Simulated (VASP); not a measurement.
# Quasiparticle energies of Selenium in VASP, part 3 of 4

Wanted: how far GW moves the Kohn-Sham levels of Selenium. The cell has space group P3_121. The start is a cell from a database of measured crystal structures.

VASP 6.6.1, plane waves and PAW; the level of theory is named at each step.

So far, quasiparticle gap on the mesh (eV): step 4 (evGW0) 2.09.

## (5) Orbitals for another starting point

This step: PBE; plane waves and PAW (Se_GW) (VASP 6.6.1).

A hybrid converges faster from good orbitals, so a cheap PBE run writes WAVECAR first.

File INCAR:

```
SYSTEM = Se
PREC = Accurate
ENCUT = 300
EDIFF = 1E-05
NELM = 100
ISMEAR = 0
SIGMA = 0.01
LREAL = .FALSE.
ALGO = Normal
GGA = PE
NBANDS = 15
LORBIT = 11
LWAVE = .TRUE.
LCHARG = .FALSE.
KPAR = 4
NCORE = 2
```

File POSCAR:

```
Se
1.0
    4.3662000000      0.0000000000      0.0000000000
   -2.1831000000      3.7812401180      0.0000000000
    0.0000000000      0.0000000000      4.9536000000
Se
3
Direct
    0.2254000000      0.0000000000      0.3333333333
    0.0000000000      0.2254000000      0.6666666667
    0.7746000000      0.7746000000      0.0000000000
```

File KPOINTS:

```
Automatic mesh
0
Gamma
3 3 4
0 0 0
```

The projector-augmented-wave data sets are Se_GW (PBE family, release 64).

Run with:

```bash
> mpirun -np 8 vasp_std
```

What it wrote:

```text
[banner, memory and clock lines left out]
running    8 mpi-ranks, on    1 nodes
 distrk:  each k-point on    2 cores,    4 groups
 distr:  one band on    2 cores,    1 groups

 POSCAR found type information on POSCAR Se
 POSCAR found :  1 types and       3 ions
 LDA part: xc-table for (Slater+PW92), standard interpolation
 POSCAR, INCAR and KPOINTS ok, starting setup
 FFT: planning ... GRIDC
 FFT: planning ... GRID_SOFT
 FFT: planning ... GRID
 WAVECAR not read
 entering main loop
       N       E                     dE             d eps       ncg     rms          rms(c)
DAV:   1     0.627661620017E+02    0.62766E+02   -0.52470E+03   300   0.636E+02
DAV:   2    -0.618431440222E+01   -0.68950E+02   -0.66281E+02   434   0.135E+02
DAV:   3    -0.104542607824E+02   -0.42699E+01   -0.42587E+01   335   0.393E+01
DAV:   4    -0.105444369557E+02   -0.90176E-01   -0.90168E-01   422   0.595E+00
DAV:   5    -0.105464789483E+02   -0.20420E-02   -0.20420E-02   335   0.754E-01    0.265E+00
DAV:   6    -0.104744473892E+02    0.72032E-01   -0.41773E-02   335   0.133E+00    0.154E+00
DAV:   7    -0.104498171876E+02    0.24630E-01   -0.69849E-02   342   0.168E+00    0.173E-01
DAV:   8    -0.104501517892E+02   -0.33460E-03   -0.90463E-03   328   0.591E-01    0.484E-02
DAV:   9    -0.104502336827E+02   -0.81894E-04   -0.30528E-04   405   0.129E-01    0.270E-02
DAV:  10    -0.104502627513E+02   -0.29069E-04   -0.63464E-05   342   0.546E-02    0.407E-03
DAV:  11    -0.104502641325E+02   -0.13813E-05   -0.82082E-06   269   0.187E-02
   1 F= -.10450264E+02 E0= -.10450264E+02  d E =-.234522E-14
 writing wavefunctions
```

It took 1.4 s on 8 MPI ranks of Intel Xeon 6975P-C (Granite Rapids), shared host; peak memory 1 GiB; 6.6 s of CPU time.

OUTCAR, selected parts (step 5):

```text
   k-points           NKPTS =     10   k-points in BZ     NKDIM =     10   number of bands    NBANDS=     15

   NELECT =      18.0000    total number of electrons

 E-fermi :   2.5177

 k-point     1 :       0.0000    0.0000    0.0000
  band No.  band energies     occupation
    ...
      5      -1.1633      2.00000
      6      -1.0864      2.00000
      7       0.6328      2.00000
      8       0.6328      2.00000
      9       2.2720      2.00000
     10       4.5459      0.00000
     11       4.5459      0.00000
     12       4.8362      0.00000
     13       8.8290      0.00000
     14       9.1636      0.00000
    ...

  Total        1.1721436      1.1721436      2.1017048      0.0000000      0.0000000      0.0000000
  in kB       22.9632093     22.9632093     41.1740402      0.0000000      0.0000000      0.0000000
  external PRESSURE =      29.0334863 kB  Pullay stress =       0.0000000 kB

 POSITION                                       TOTAL-FORCE (eV/Angst)
 -----------------------------------------------------------------------------------
      0.98414      0.00000      1.65120         0.430338      0.000000     -0.000000
     -0.49207      0.85229      3.30240        -0.215169      0.372684      0.000000
      1.69103      2.92895      0.00000        -0.215169     -0.372684     -0.000000
 -----------------------------------------------------------------------------------
    total drift:                                0.000003      0.000005     -0.000000

  FREE ENERGIE OF THE ION-ELECTRON SYSTEM (eV)
  ---------------------------------------------------
  free  energy   TOTEN  =       -10.4502641325 eV

  energy  without entropy=      -10.4502641325  energy(sigma->0) =      -10.45026413

[... 9 parts as in an earlier step ...]

[... 7 further parts left out ...]
```

This step gave:

| Property | Result |
| --- | --- |
| Fermi energy | 2.518 eV |
| pressure | 2.903 GPa |
| gap on the k-mesh | 1.216 eV |
| least direct gap on the k-mesh | 1.216 eV |

The run ends at a pressure of 2.90 GPa, with forces up to 0.43 eV/Å.

## (6) Another starting point

This step: HSE06; plane waves and PAW (Se_GW) (VASP 6.6.1).

To see how much the result owes to its start, the ground state is made again with HSE06. A small SIGMA keeps every occupation at zero or full.

File INCAR:

```
SYSTEM = Se
PREC = Accurate
ENCUT = 300
EDIFF = 1E-08
NELM = 100
ISMEAR = 0
SIGMA = 0.01
LREAL = .FALSE.
ALGO = Normal
LHFCALC = .TRUE.
AEXX = 0.25
GGA = PE
HFSCREEN = 0.2
LASPH = .TRUE.
NBANDS = 15
PRECFOCK = Fast
LORBIT = 11
LWAVE = .TRUE.
LCHARG = .FALSE.
KPAR = 4
```

POSCAR is that of step 5.

KPOINTS is that of step 5.

The WAVECAR or CHGCAR of an earlier step is read.

Run with:

```bash
> mpirun -np 8 vasp_std
```

What it wrote:

```text
[banner, memory and clock lines left out]
running    8 mpi-ranks, on    1 nodes
 distrk:  each k-point on    2 cores,    4 groups
 distr:  one band on    1 cores,    2 groups

 POSCAR found type information on POSCAR Se
 POSCAR found :  1 types and       3 ions
 [... a notice as in an earlier step ...]

 LDA part: xc-table for (Slater+PW92), standard interpolation
 [... a notice as in an earlier step ...]

 found WAVECAR, reading the header
  number of bands has changed, file:    15 present:    16
  trying to continue reading WAVECAR, but it might fail
 POSCAR, INCAR and KPOINTS ok, starting setup
 FFT: planning ... GRIDC
 FFT: planning ... GRID_SOFT
 FFT: planning ... GRID
 reading WAVECAR
 random initialization beyond band           15
 the WAVECAR file was read successfully
 initial charge from wavefunction
 entering main loop
       N       E                     dE             d eps       ncg     rms          rms(c)
DAV:   1    -0.132355533834E+02   -0.13236E+02   -0.44770E-01   320   0.402E+00    0.452E-01
DAV:   2    -0.132467576399E+02   -0.11204E-01   -0.41355E-02   336   0.126E+00    0.355E-01
DAV:   3    -0.132451506765E+02    0.16070E-02   -0.19000E-03   408   0.260E-01    0.220E-01
DAV:   4    -0.132445376718E+02    0.61300E-03   -0.57315E-04   408   0.141E-01    0.126E-01
DAV:   5    -0.132443612115E+02    0.17646E-03   -0.14494E-04   440   0.711E-02    0.717E-02
DAV:   6    -0.132443080159E+02    0.53196E-04   -0.34675E-05   424   0.349E-02    0.410E-02
DAV:   7    -0.132442925774E+02    0.15438E-04   -0.10596E-05   416   0.195E-02    0.236E-02
DAV:   8    -0.132442885782E+02    0.39992E-05   -0.33839E-06   432   0.111E-02    0.136E-02
DAV:   9    -0.132442878373E+02    0.74088E-06   -0.10509E-06   424   0.628E-03    0.797E-03
DAV:  10    -0.132442878814E+02   -0.44148E-07   -0.33958E-07   416   0.364E-03    0.468E-03
DAV:  11    -0.132442880626E+02   -0.18115E-06   -0.11796E-07   424   0.219E-03    0.277E-03
DAV:  12    -0.132442882090E+02   -0.14639E-06   -0.43939E-08   416   0.136E-03    0.164E-03
DAV:  13    -0.132442883060E+02   -0.96996E-07   -0.15811E-08   336   0.862E-04    0.993E-04
DAV:  14    -0.132442883637E+02   -0.57702E-07   -0.86876E-09   320   0.662E-04    0.597E-04
DAV:  15    -0.132442883992E+02   -0.35496E-07   -0.35488E-09   288   0.431E-04    0.365E-04
DAV:  16    -0.132442884180E+02   -0.18832E-07   -0.19190E-09   240   0.312E-04    0.222E-04
DAV:  17    -0.132442884295E+02   -0.11477E-07   -0.85246E-10   232   0.208E-04    0.138E-04
DAV:  18    -0.132442884345E+02   -0.50643E-08   -0.44516E-10   224   0.148E-04
   1 F= -.13244288E+02 E0= -.13244288E+02  d E =-.167541E-15
 writing wavefunctions
```

The job ended after 16 s (8 MPI ranks; peak memory 1.8 GiB; 2.1 min of CPU time).

From OUTCAR (step 6):

```text
   k-points           NKPTS =     10   k-points in BZ     NKDIM =     36   number of bands    NBANDS=     16

   NELECT =      18.0000    total number of electrons

  exchange ACFDT corr.  =         0.00000000  see jH, gK, PRB 81, 115126

 E-fermi :   1.9571

 k-point     1 :       0.0000    0.0000    0.0000
  band No.  band energies     occupation
    ...
      5      -1.9001      2.00000
      6      -1.8702      2.00000
      7      -0.2051      2.00000
      8      -0.2051      2.00000
      9       1.5627      2.00000
     10       4.9161      0.00000
     11       4.9161      0.00000
     12       5.2129      0.00000
     13       9.2183      0.00000
     14       9.5187      0.00000
    ...

 POSITION                                       TOTAL-FORCE (eV/Angst)
 -----------------------------------------------------------------------------------
      0.98414      0.00000      1.65120        -0.166501     -0.000000      0.000000
     -0.49207      0.85229      3.30240         0.083250     -0.144194     -0.000000
      1.69103      2.92895      0.00000         0.083250      0.144194     -0.000000
 -----------------------------------------------------------------------------------
    total drift:                                0.000002      0.000003     -0.000000

  FREE ENERGIE OF THE ION-ELECTRON SYSTEM (eV)
  ---------------------------------------------------
  free  energy   TOTEN  =       -13.2442884345 eV

  energy  without entropy=      -13.2442884345  energy(sigma->0) =      -13.24428843

[... 8 parts as in an earlier step ...]

[... 8 further parts left out ...]
```

The k-mesh is coarse for exact exchange; levels may shift by about 0.1 eV on a finer one. The PAW data sets were made with PBE, which is usual practice but a small mismatch for other functionals.

This step gave:

```yaml
free_energy_toten: -13.24 eV
fermi_energy: 1.957 eV
gap_on_the_k_mesh: 2.068 eV
least_direct_gap_on_the_k_mesh: 2.068 eV
```

## (7) Empty bands, functional HSE06

The next step needs empty bands that the ground-state run didn't converge, so the Hamiltonian is diagonalised exactly for NBANDS bands, in a single step. LOPTICS writes the k-derivatives of the orbitals (WAVEDER), which give the long-wavelength limit of the screening.

File INCAR:

```
SYSTEM = Se
PREC = Accurate
ENCUT = 300
ISMEAR = 0
SIGMA = 0.01
LREAL = .FALSE.
LHFCALC = .TRUE.
AEXX = 0.25
GGA = PE
HFSCREEN = 0.2
LASPH = .TRUE.
NBANDS = 528
PRECFOCK = Fast
ALGO = Exact
NELM = 1
LWAVE = .TRUE.
LCHARG = .FALSE.
LOPTICS = .TRUE.
NEDOS = 1000
CSHIFT = 0.1
```

POSCAR is that of step 6.

KPOINTS is that of step 6.

The WAVECAR or CHGCAR of an earlier step is read.

Run with:

```bash
> mpirun -np 8 vasp_std
```

What it wrote:

```text
[... set-up lines as in an earlier step ...]
 entering main loop
       N       E                     dE             d eps       ncg     rms          rms(c)
DIA:   1    -0.132442884455E+02   -0.13244E+02    0.00000E+00     0   0.000E+00
   1 F= -.13244288E+02 E0= -.13244288E+02  d E =-.266694E-73
 writing wavefunctions
 optical routines
 imaginary and real dielectric function
 recalculating local potential from charge density
 direction            1
 direction            2
 direction            3
```

Elapsed: 60 s, on 8 MPI ranks; peak memory 2.1 GiB; 7.9 min of CPU time.

From OUTCAR (step 7):

```text
 POSITION                                       TOTAL-FORCE (eV/Angst)
 -----------------------------------------------------------------------------------
      0.98414      0.00000      1.65120        -0.166506     -0.000000     -0.000000
     -0.49207      0.85229      3.30240         0.083253     -0.144199      0.000000
      1.69103      2.92895      0.00000         0.083253      0.144199      0.000000
 -----------------------------------------------------------------------------------
    total drift:                                0.000002      0.000003     -0.000000

  FREE ENERGIE OF THE ION-ELECTRON SYSTEM (eV)
  ---------------------------------------------------
  free  energy   TOTEN  =       -13.2442884455 eV

  energy  without entropy=      -13.2442884455  energy(sigma->0) =      -13.24428845

[... 2 parts as in an earlier step ...]

[... 1 further part left out ...]
[key lines of the parts left out:]
E-fermi :   2.0306
```

## A fault in the set-up: too few frequencies

The run discussed here is shown in an earlier part, not in this one.

VASP gave no warning about it, but the frequency grid of the run of evGW0 on PBE for Se with 528 bands and a gap of 2.095 eV is coarse. The input set NOMEGA = 48 and nothing else about the grid, which reaches 229 eV with a spacing of 0.48 eV near 10 eV. Unless CSHIFT is set, fewer frequencies also mean a wider broadening of the response, and a wide broadening shifts the quasiparticle levels.

The cure is more frequencies, with the end of the grid's dense part (OMEGAMAX) set by hand. CSHIFT is fixed as well, or the broadening would change with every grid. After a fresh ground state and empty bands, the GW step runs with these changes:

```diff
-NOMEGA = 48
+NOMEGA = 384
+MAXMEM = 1400
+OMEGAMAX = 30
+CSHIFT = 0.2
```

MAXMEM only caps each rank's memory. All runs of the test:

| run | NOMEGA | OMEGAMAX (eV) | CSHIFT (eV) | spacing near 10 eV (eV) | gap (eV) | wall time |
| --- | --- | --- | --- | --- | --- | --- |
| first run | 48 | default | default | 0.48 | 2.095 | 5.9 min |
| the same again | 48 | default | default | 0.48 | 2.095 | 11 min |
| test | 192 | 30 | 0.4 | 0.30 | 2.091 | 15 min |
| test | 192 | 30 | 0.2 | 0.30 | 2.056 | 16 min |
| rerun | 384 | 30 | 0.2 | 0.15 | 2.059 | 25 min |
| test | 384 | 30 | 0.1 | 0.15 | 2.048 | 23 min |

Doubling the grid from 192 to 384 points moves the gap by 3 meV. Halving the broadening from 0.4 to 0.2 eV moves it by 34 meV, and halving it again by 11 meV. So the frequency integration is now good to about 0.03 eV. Differences are taken before rounding. The first run was on 8 MPI ranks of Intel Xeon 6975P-C (Granite Rapids), shared host. The new runs used another build of VASP 6.6.1, on 16 MPI ranks of AMD EPYC (Zen 3) in a virtual machine, shared host.

The quasiparticle gap on this mesh is 2.06 eV, not 2.09 eV: the first grid put it 0.04 eV (2 %) too high. Anything else that rests on VASP's first quasiparticle levels still carries the first grid's error. The reruns keep the bands, response cutoff and k mesh of the first, so they say nothing about convergence in those.

(Continued in part 4 of 4.)

[Lines on the potential files, build, host, timing and source positions are cut from VASP's logs without a mark.]

[Logs are printed without paths, hosts, clocks, repeated set-up lines and the standing remarks that a program may print on its own settings, such as how far it seeks lower states.]

[Hosts, paths, dates, database ids (printed as entryN), source tags and the programs' standing remarks are cut or masked in the printed files.]

[Pressures printed for these runs are not shown converged in the cutoff: they can be off by several GPa and have the wrong sign.]
